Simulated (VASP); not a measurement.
# CaF2: a GW gap and what it depends on, part 2 of 2

How far does the GW correction to the gap of CaF2 depend on the settings? The starting structure is a measured crystal structure from the Crystallography Open Database. Cell and atoms stay as given.

VASP 6.6.1.

Results so far: G0W0 (response cutoff 100 eV, 4×4×4 mesh) 10.41 eV; G0W0 (response cutoff 160 eV, 4×4×4 mesh) 10.49 eV; G0W0 (response cutoff 240 eV, 4×4×4 mesh) 10.62 eV.

### Step 5. GW0 with iterated eigenvalues (response cutoff 160 eV, 4×4×4 mesh)

Level of this step: evGW0 on LDA; plane waves and PAW (Ca_sv_GW, F_GW) (VASP).

It reads the orbitals and their derivatives (WAVECAR and WAVEDER) of a run with the empty bands, which follows a ground-state run; neither is shown.

The input, INCAR:

```
SYSTEM = CaF2
PREC = Accurate
ENCUT = 520
ISMEAR = 0
SIGMA = 0.01
LREAL = .FALSE.
GGA = CA
NBANDS = 188
ALGO = EVGW0
NELMGW = 4
ENCUTGW = 160
NOMEGA = 40
PRECFOCK = Fast
NBANDSGW = 20
LWAVE = .FALSE.
LCHARG = .FALSE.
```

The input, POSCAR:

```
CaF2
1.0
    0.0000000000      2.7254750000      2.7254750000
    2.7254750000      0.0000000000      2.7254750000
    2.7254750000      2.7254750000      0.0000000000
Ca F
1 2
Direct
    0.5000000000      0.5000000000      0.5000000000
    0.7500000000      0.7500000000      0.7500000000
    0.2500000000      0.2500000000      0.2500000000
```

The input, KPOINTS:

```
Automatic mesh
0
Gamma
4 4 4
0 0 0
```

Potentials, in the order of the species: Ca_sv_GW and F_GW (LDA family, release 64).

The run is started by

```sh
$ mpirun -np 4 vasp_std
```

The program printed:

```text
[banner, memory and clock lines left out]
running    4 mpi-ranks, on    1 nodes
[...]
[... a notice as in an earlier step ...]

 LDA part: xc-table for (Slater(with rela. corr.)+CA(PZ))
 , standard interpolation
 found WAVECAR, reading the header
 POSCAR, INCAR and KPOINTS ok, starting setup
[...]
reading WAVECAR
 the WAVECAR file was read successfully
 initial charge from wavefunction
 available memory per node:     54.19 GB, setting MAXMEM to     55491

 The Fermi energy was updated, please check that it is located mid-gap
 values below the HOMO (VB) or above the LUMO (CB) will cause erroneous energies
 E-fermi :   4.0656

 calculate exact exchange contribution
 the WAVEDER file was read successfully
energies w=
    0.000    0.000    1.489    0.000    2.970    0.000    4.434    0.000
    5.875    0.000    7.288    0.000    8.671    0.000   10.024    0.000
   11.346    0.000   12.642    0.000   13.915    0.000   15.170    0.000
[...]
total number of BLAS operations        352.10 Gflops
NQ=   4    0.2500    0.2500    0.0000,
|.........|.........|.........|.........|.........|.........|.........|.........
 performed       1944000 updates of chi_q(r,r)
 total number of BLAS operations        491.15 Gflops
NQ=   5    0.5000    0.2500    0.0000,
|.........|.........|.........|.........|.........|.........|.........|.........
 performed       2665000 updates of chi_q(r,r)
 total number of BLAS operations        690.85 Gflops
NQ=   6   -0.2500    0.2500    0.0000,
|.........|.........|.........|.........|.........|.........|.........|.........
 performed       3311000 updates of chi_q(r,r)
 total number of BLAS operations        881.46 Gflops
NQ=   7    0.5000    0.5000    0.0000,
|.........|.........|.........|.........|.........|.........|.........|.........
 performed       3746000 updates of chi_q(r,r)
 total number of BLAS operations       1007.31 Gflops
NQ=   8   -0.2500    0.5000    0.2500,
|.........|.........|.........|.........|.........|.........|.........|.........
 performed       4302000 updates of chi_q(r,r)
 total number of BLAS operations       1185.26 Gflops
 resolving degeneracies of screened two electron integrals

 calculate QP shifts <psi_nk| G(iteration)W_0 |psi_nk>: iteration 4
 entering main loop
```

Run time: 3.3 min. Hardware: 4 MPI ranks of AMD EPYC 7R13 (Zen 3), shared host; peak memory 0.8 GiB.

From OUTCAR (step 5):

```text
 QP shifts <psi_nk| G(iteration)W_0 |psi_nk>: iteration 2
 k-point   1 :       0.0000    0.0000    0.0000
  band No. old QP-enery  QP-energies   sigma(KS)   T+V_ion+V_H  V^pw_x(r,r')   Z            occupation Imag(sigma)
    ...
      9      -3.7407      -4.1807     -22.8638      18.5536     -27.8129       0.7725       2.0000       0.2690
     10      -1.6969      -2.0988     -25.1487      22.9396     -30.1777       0.7847       2.0000       0.2207
     11      -1.6969      -2.0988     -25.1487      22.9396     -30.1777       0.7847       2.0000       0.2207
     12      -1.6969      -2.0988     -25.1487      22.9396     -30.1777       0.7847       2.0000       0.2207
     13       9.0957       9.2794      -8.3180      17.6226      -5.0818       0.8790       0.0000      -0.1039
     14      13.0164      13.3942     -10.8979      24.3589      -6.6335       0.8498       0.0000      -0.1695
     15      13.0164      13.3942     -10.8979      24.3589      -6.6335       0.8498       0.0000      -0.1695
     16      15.6526      16.1072     -14.3917      30.6039     -10.0479       0.8124       0.0000      -0.1737
    ...

 QP shifts <psi_nk| G(iteration)W_0 |psi_nk>: iteration 3
 k-point   1 :       0.0000    0.0000    0.0000
  band No. old QP-enery  QP-energies   sigma(KS)   T+V_ion+V_H  V^pw_x(r,r')   Z            occupation Imag(sigma)
    ...
      9      -4.1807      -4.2707     -22.8507      18.5536     -27.8129       0.7731       2.0000       0.2708
     10      -2.0988      -2.1807     -25.1427      22.9396     -30.1777       0.7851       2.0000       0.2209
     11      -2.0988      -2.1807     -25.1427      22.9396     -30.1777       0.7851       2.0000       0.2209
     12      -2.0988      -2.1807     -25.1427      22.9396     -30.1777       0.7851       2.0000       0.2209
     13       9.2794       9.3007      -8.3191      17.6226      -5.0818       0.8823       0.0000      -0.1042
     14      13.3942      13.4501     -10.8994      24.3589      -6.6335       0.8567       0.0000      -0.1676
     15      13.3942      13.4501     -10.8994      24.3589      -6.6335       0.8567       0.0000      -0.1676
     16      16.1072      16.1758     -14.4140      30.6039     -10.0479       0.8301       0.0000      -0.1843
    ...

 QP shifts <psi_nk| G(iteration)W_0 |psi_nk>: iteration 4
 k-point   1 :       0.0000    0.0000    0.0000
  band No. old QP-enery  QP-energies   sigma(KS)   T+V_ion+V_H  V^pw_x(r,r')   Z            occupation Imag(sigma)
    ...
      9      -4.2707      -4.2893     -22.8483      18.5536     -27.8129       0.7730       2.0000       0.2711
     10      -2.1807      -2.1976     -25.1418      22.9396     -30.1777       0.7851       2.0000       0.2209
     11      -2.1807      -2.1976     -25.1418      22.9396     -30.1777       0.7851       2.0000       0.2209
     12      -2.1807      -2.1976     -25.1418      22.9396     -30.1777       0.7851       2.0000       0.2209
     13       9.3007       9.3029      -8.3194      17.6226      -5.0818       0.8823       0.0000      -0.1043
     14      13.4501      13.4578     -10.8997      24.3589      -6.6335       0.8546       0.0000      -0.1670
     15      13.4501      13.4578     -10.8997      24.3589      -6.6335       0.8546       0.0000      -0.1670
     16      16.1758      16.1871     -14.4144      30.6039     -10.0479       0.8304       0.0000      -0.1865
    ...

[... 3 parts as in an earlier step ...]

[... 1 further part left out ...]
[key lines of the parts left out:]
E-fermi :   4.0656
```

GW0 with iterated eigenvalues (response cutoff 160 eV, 4×4×4 mesh): the quasiparticle gap on this mesh is 11.191 eV, +4.236 eV from the LDA gap on the same points, with 188 bands.

### Step 6. G0W0 (response cutoff 100 eV, 6×6×6 mesh)

It reads the orbitals and their derivatives (WAVECAR and WAVEDER) of a run with the empty bands, which follows a ground-state run; neither is shown.

INCAR, as its differences from that of step 5:

```diff
@@ -7,6 +7,6 @@
 GGA = CA
-NBANDS = 188
+NBANDS = 92
 ALGO = EVGW0
-NELMGW = 4
-ENCUTGW = 160
+NELMGW = 1
+ENCUTGW = 100
 NOMEGA = 40
```

POSCAR is that of step 5.

The input, KPOINTS:

```
Automatic mesh
0
Gamma
6 6 6
0 0 0
```

The run is started by

```sh
$ mpirun -np 4 vasp_std
```

The program printed:

```text
[banner, memory and clock lines left out]
running    4 mpi-ranks, on    1 nodes
[...]
[... a notice as in an earlier step ...]

 LDA part: xc-table for (Slater(with rela. corr.)+CA(PZ))
 , standard interpolation
 found WAVECAR, reading the header
 POSCAR, INCAR and KPOINTS ok, starting setup
[...]
reading WAVECAR
 the WAVECAR file was read successfully
 initial charge from wavefunction
 available memory per node:     56.14 GB, setting MAXMEM to     57484

 The Fermi energy was updated, please check that it is located mid-gap
 values below the HOMO (VB) or above the LUMO (CB) will cause erroneous energies
 E-fermi :   4.0653

 calculate exact exchange contribution
 the WAVEDER file was read successfully
energies w=
    0.000    0.000    1.488    0.000    2.968    0.000    4.431    0.000
    5.871    0.000    7.284    0.000    8.666    0.000   10.017    0.000
   11.339    0.000   12.634    0.000   13.907    0.000   15.161    0.000
[...]
total number of BLAS operations        635.33 Gflops
NQ=  12   -0.3333    0.3333    0.0000,
|.........|.........|.........|.........|.........|.........|.........|.........
 performed      10521000 updates of chi_q(r,r)
 total number of BLAS operations        696.93 Gflops
NQ=  13    0.5000    0.5000    0.0000,
|.........|.........|.........|.........|.........|.........|.........|.........
 performed      11105000 updates of chi_q(r,r)
 total number of BLAS operations        736.48 Gflops
NQ=  14    0.5000    0.3333    0.1667,
|.........|.........|.........|.........|.........|.........|.........|.........
 performed      12233000 updates of chi_q(r,r)
 total number of BLAS operations        811.25 Gflops
NQ=  15   -0.3333    0.3333    0.1667,
|.........|.........|.........|.........|.........|.........|.........|.........
 performed      13265000 updates of chi_q(r,r)
 total number of BLAS operations        884.26 Gflops
NQ=  16   -0.3333    0.5000    0.1667,
|.........|.........|.........|.........|.........|.........|.........|.........
 performed      14194000 updates of chi_q(r,r)
 total number of BLAS operations        947.23 Gflops
 resolving degeneracies of screened two electron integrals

 calculate QP shifts <psi_nk| G(iteration)W_0 |psi_nk>: iteration 1
 entering main loop
```

It took 2.8 min on 4 MPI ranks; peak memory 1.1 GiB.

From OUTCAR (step 6):

```text
 QP shifts <psi_nk| G(iteration)W_0 |psi_nk>: iteration 1
 for sc-GW calculations column KS-energies equals QP-energies in previous step
 and V_xc(KS)=  KS-energies - (<T + V_ion + V_H > + <T+V_H+V_ion>^1  + <V_x>^1)
 k-point   1 :       0.0000    0.0000    0.0000
  band No.  KS-energies  QP-energies   sigma(KS)   V_xc(KS)     V^pw_x(r,r')   Z            occupation Imag(sigma)
    ...
      9      -1.5968      -3.6546     -22.8131     -20.1502     -27.8080       0.7728       2.0000       0.2652
     10       0.3297      -1.5912     -25.0513     -22.6095     -30.1596       0.7867       2.0000       0.2146
     11       0.3297      -1.5912     -25.0513     -22.6095     -30.1596       0.7867       2.0000       0.2146
     12       0.3297      -1.5912     -25.0513     -22.6095     -30.1596       0.7867       2.0000       0.2146
     13       7.5431       9.1028      -8.2985     -10.0794      -5.1083       0.8758       0.0000      -0.1092
     14       9.6509      13.1647     -10.5603     -14.7080      -6.6413       0.8472       0.0000      -0.1514
     15       9.6509      13.1647     -10.5603     -14.7080      -6.6413       0.8472       0.0000      -0.1514
     16      11.8327      15.8346     -13.8742     -18.7709     -10.0518       0.8173       0.0000      -0.1861
    ...

[... 1 part as in an earlier step ...]

[... 2 further parts left out ...]
[key lines of the parts left out:]
E-fermi :   4.0653
```

G0W0 (response cutoff 100 eV, 6×6×6 mesh): the quasiparticle gap on this mesh is 10.399 eV, +3.443 eV from the LDA gap on the same points, with 92 bands.

### Step 7. Comparison

| run | LDA gap on the mesh (eV) | GW gap (eV) | correction (eV) | bands |
| --- | --- | --- | --- | --- |
| G0W0 (response cutoff 100 eV, 4×4×4 mesh) | 6.955 | 10.406 | 3.45 | 92 |
| G0W0 (response cutoff 160 eV, 4×4×4 mesh) | 6.955 | 10.491 | 3.535 | 188 |
| G0W0 (response cutoff 240 eV, 4×4×4 mesh) | 6.955 | 10.619 | 3.663 | 344 |
| GW0 with iterated eigenvalues (response cutoff 160 eV, 4×4×4 mesh) | 6.955 | 11.191 | 4.236 | 188 |
| G0W0 (response cutoff 100 eV, 6×6×6 mesh) | 6.956 | 10.399 | 3.443 | 92 |

### Step 8. Summary of results

| Property | Result |
| --- | --- |
| gap, G0W0 (response cutoff 100 eV, 4×4×4 mesh) | 10.406 eV |
| gap, G0W0 (response cutoff 160 eV, 4×4×4 mesh) | 10.491 eV |
| gap, G0W0 (response cutoff 240 eV, 4×4×4 mesh) | 10.619 eV |
| gap, GW0 with iterated eigenvalues (response cutoff 160 eV, 4×4×4 mesh) | 11.191 eV |
| gap, G0W0 (response cutoff 100 eV, 6×6×6 mesh) | 10.399 eV |

What this shows: The correction to the LDA gap of CaF2 is +3.450 eV at a response cutoff of 100 eV, +3.535 eV at a response cutoff of 160 eV, +3.663 eV at a response cutoff of 240 eV. The number of bands rises with the cutoff. On a 6×6×6 mesh in place of 4×4×4 the correction is +3.443 eV against +3.450 eV. The quasiparticle gap is indirect in all runs, and the LDA gap on the same mesh may lie between other points, in which case the correction mixes two transitions. Iterating the eigenvalues in G raises the gap by +0.701 eV. From a response cutoff of 160 to 240 eV the correction still moves by +0.128 eV, so cutoff and bands aren't shown to be converged. The LDA gap along the bands, from another run on this structure, is 6.943 eV. On the 4×4×4 mesh it is 6.955 eV, so this mesh comes close to the edges. On the 6×6×6 mesh it is 6.956 eV, so this mesh comes close to the edges. Further runs on this material are not shown.

### Going back to the frequency grid

The frequency grid of the run of step 5 drew no warning, which doesn't mean that it is fine enough. With NOMEGA = 40 and the range left to VASP, the grid reaches 315 eV, and near 10 eV its points lie 1.35 eV apart. A coarse grid also brings a wide broadening, because the default CSHIFT goes as OMEGAMAX/NOMEGA, and that shifts the quasiparticle levels.

The cure is more frequencies, with the end of the grid's dense part (OMEGAMAX) set by hand. CSHIFT is fixed as well, or the broadening would change with every grid. After a fresh ground state and empty bands, the GW step runs with these changes:

```diff
-NOMEGA = 40
+NOMEGA = 384
+KPAR = 2
+MAXMEM = 1400
+OMEGAMAX = 30
+CSHIFT = 0.2
```

MAXMEM only caps each rank's memory and KPAR shares the k points among the ranks. Started by `mpirun -np 8 vasp_std`, it gives these band edges in OUTCAR:

```text
 k-point   7 :       0.5000    0.5000    0.0000
  band No. old QP-enery  QP-energies   sigma(KS)   T+V_ion+V_H  V^pw_x(r,r')   Z            occupation Imag(sigma)
    ...
     12      -1.8484      -1.8642     -25.5068      23.6383     -30.6107       0.7864       2.0000       0.0411
    ...
 k-point   1 :       0.0000    0.0000    0.0000
  band No. old QP-enery  QP-energies   sigma(KS)   T+V_ion+V_H  V^pw_x(r,r')   Z            occupation Imag(sigma)
    ...
     13       9.2766       9.2779      -8.3446      17.6226      -5.0818       0.8830       0.0000      -0.0243
```

One finer run alone wouldn't show convergence, so it is part of a series:

| run | NOMEGA | OMEGAMAX (eV) | CSHIFT (eV) | spacing near 10 eV (eV) | gap (eV) | wall time |
| --- | --- | --- | --- | --- | --- | --- |
| first run | 40 | default | default | 1.35 | 11.191 | 3.3 min |
| the same again | 40 | default | default | 1.35 | 11.191 | 2.8 min |
| test | 192 | 30 | 0.4 | 0.30 | 11.157 | 3.8 min |
| test | 192 | 30 | 0.2 | 0.30 | 11.143 | 3.8 min |
| rerun | 384 | 30 | 0.2 | 0.15 | 11.142 | 5.2 min |

Doubling the grid from 192 to 384 points moves the gap by under 1 meV. Halving the broadening from 0.4 to 0.2 eV moves it by 14 meV. So the frequency integration is now good to about 0.02 eV. The first run was on 4 MPI ranks of AMD EPYC 7R13 (Zen 3), shared host. The new runs used another build of VASP 6.6.1, on 8 MPI ranks of AMD EPYC (Zen 4) in a virtual machine, shared host.

Each of these GW runs was repeated in this way:

| run | first gap (eV) | rerun (eV) | change (eV) | direct gap (eV) | NOMEGA | last doubling (eV) | wall time, on various hosts |
| --- | --- | --- | --- | --- | --- | --- | --- |
| G0W0 on LDA, 92 bands, ENCUTGW 100 eV, 4×4×4 mesh | 10.406 | 10.377 | -0.029 | 10.704 → 10.670 | 40 → 384 | -0.012 | 25 s (4 ranks) → 22 s (8 ranks) |
| G0W0 on LDA, 188 bands, ENCUTGW 160 eV, 4×4×4 mesh | 10.491 | 10.466 | -0.025 | 10.793 → 10.760 | 40 → 384 | -0.012 | 53 s (4 ranks) → 69 s (8 ranks) |
| evGW0 on LDA, 188 bands, ENCUTGW 160 eV, 4×4×4 mesh (step 5) | 11.191 | 11.142 | -0.049 | 11.500 → 11.452 | 40 → 384 | 0.000 | 3.3 min (4 ranks) → 5.2 min (8 ranks) |
| G0W0 on LDA, 344 bands, ENCUTGW 240 eV, 4×4×4 mesh | 10.619 | 10.594 | -0.025 | 10.917 → 10.888 | 40 → 768 | -0.003 | 2.3 min (4 ranks) → 5.1 min (8 ranks) |
| G0W0 on LDA, 92 bands, ENCUTGW 100 eV, 6×6×6 mesh (step 6) | 10.399 | 10.367 | -0.032 | 10.694 → 10.664 | 40 → 384 | -0.001 | 2.8 min (4 ranks) → 100 s (8 ranks) |

The coarse grids put every gap too high, by 0.02 to 0.05 eV. The reruns' values replace them. Differences between these gaps change by up to 0.024 eV. Anything else that rests on VASP's first quasiparticle levels still carries the first grid's error. Convergence in the bands, the response cutoff and the k mesh is a separate matter, which this test doesn't settle.

[Lines on the potential files, build, host, timing and source positions are cut from VASP's logs without a mark.]

[Logs are printed without paths, hosts, clocks, repeated set-up lines and the standing remarks that a program may print on its own settings, such as how far it seeks lower states.]

[Hosts, paths, dates, database ids (printed as entryN), source tags and the programs' standing remarks are cut or masked in the printed files.]
